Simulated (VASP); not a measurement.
Here is a VASP 6.6.1 calculation.

File POSCAR:

```
GaN
1.0
    0.0000000000      2.1085153689      2.1085153689
    2.1085153689      0.0000000000      2.1085153689
    2.1085153689      2.1085153689      0.0000000000
Ga N
1 1
Direct
    0.5000000000      0.5000000000      0.5000000000
    0.0000000000      0.0000000000      0.0000000000
```

Contents of INCAR.step1:

```
ALGO = Normal
EDIFF = 1E-8
ENCUT = 500
GGA = PE
ISMEAR = 0
LASPH = T
LCHARG = F
LREAL = F
LWAVE = T
NELM = 100
PREC = Accurate
SIGMA = 0.01
```

File INCAR.step2:

```
ALGO = Exact
EDIFF = 1E-8
ENCUT = 500
GGA = PE
ISMEAR = 0
ISTART = 1
LASPH = T
LCHARG = F
LOPTICS = T
LREAL = F
LWAVE = T
NBANDS = 39
NELM = 1
PREC = Accurate
SIGMA = 0.01
```

Contents of INCAR.step3:

```
ALGO = EVGW0
EDIFF = 1E-8
ENCUT = 500
ENCUTGW = 60.0
GGA = PE
ISMEAR = 0
ISTART = 1
LASPH = T
LCHARG = F
LREAL = F
LWAVE = F
NBANDS = 39
NBANDSGW = 17
NELMGW = 1
NOMEGA = 48
PREC = Accurate
PRECFOCK = Fast
SIGMA = 0.01
```

The input KPOINTS:

```
k-points
0
Gamma
  4 4 4
```

Potentials or basis: VASP PAW PBE potentials, release 64 (Ga_d_GW, N_GW).

Run with:

```console
$ cat potpaw_PBE.64/Ga_d_GW/POTCAR potpaw_PBE.64/N_GW/POTCAR > POTCAR
$ cp INCAR.step1 INCAR
$ mpirun -np 1 vasp_std > vasp.out
$ cp INCAR.step2 INCAR
$ mpirun -np 1 vasp_std > vasp.out
$ cp INCAR.step3 INCAR
$ mpirun -np 1 vasp_std > vasp.out
```

Problem. Estimate the quasiparticle gap.

Solution. 1.58 eV.

Problem. Estimate the least direct quasiparticle gap.

Solution. 3.53 eV.

Problem. Predict the band gap on the k mesh, mean-field level.

Solution. 0.72 eV, indirect (least direct gap 2.80 eV).

Caveat: the k points lie up to 0.65 Å⁻¹ apart; screening cutoff and mesh are small and nothing is extrapolated, so the quasiparticle values aren't converged. A k mesh can miss the band edges.

The VASP run behind this (2 atoms in its input) took 2.1 min of wall time on one MPI rank of AMD EPYC 7R13 (Zen 3). The host was shared, so the time is rough.

Follow-up:

There is a warning in the output of the VASP run above:

```
Automatic setting of frequency mesh for GW failed. Frequency mesh
properly not suitable for determining QP energies. Consider
increasing number of kpoints.
```

The frequency grid, with NOMEGA = 48 and OMEGAMAX left to VASP, is too coarse for a Kohn–Sham gap of 0.72 eV. The warning speaks of k-points, but it appears when OMEGAMAX/NOMEGA is more than about half the Kohn–Sham gap, and a denser frequency grid ends it on the same k mesh.

The run was repeated with these lines in the INCAR, all else as before:

```
NOMEGA = 96
OMEGAMAX = 30
```

The warning no longer appears. A third run, with NOMEGA = 192, tests whether that is enough.

|  | first run | second run | third run |
| --- | --- | --- | --- |
| quasiparticle gap (eV) | 1.58 | 1.59 | 1.56 |
| least direct quasiparticle gap (eV) | 3.53 | 3.51 | 3.50 |

Here the coarse grid did little harm: the three values of the gap lie within 0.03 eV, and those of the direct gap within 0.03 eV. That could only be known by checking. The k mesh, the bands and the response cutoff are unchanged, so this says nothing about their convergence.

All runs used VASP 6.6.1, the later ones in a build with local bug fixes that don't change this comparison. The second took 23 s on one core of an Intel Xeon 6975P-C, on a shared host.
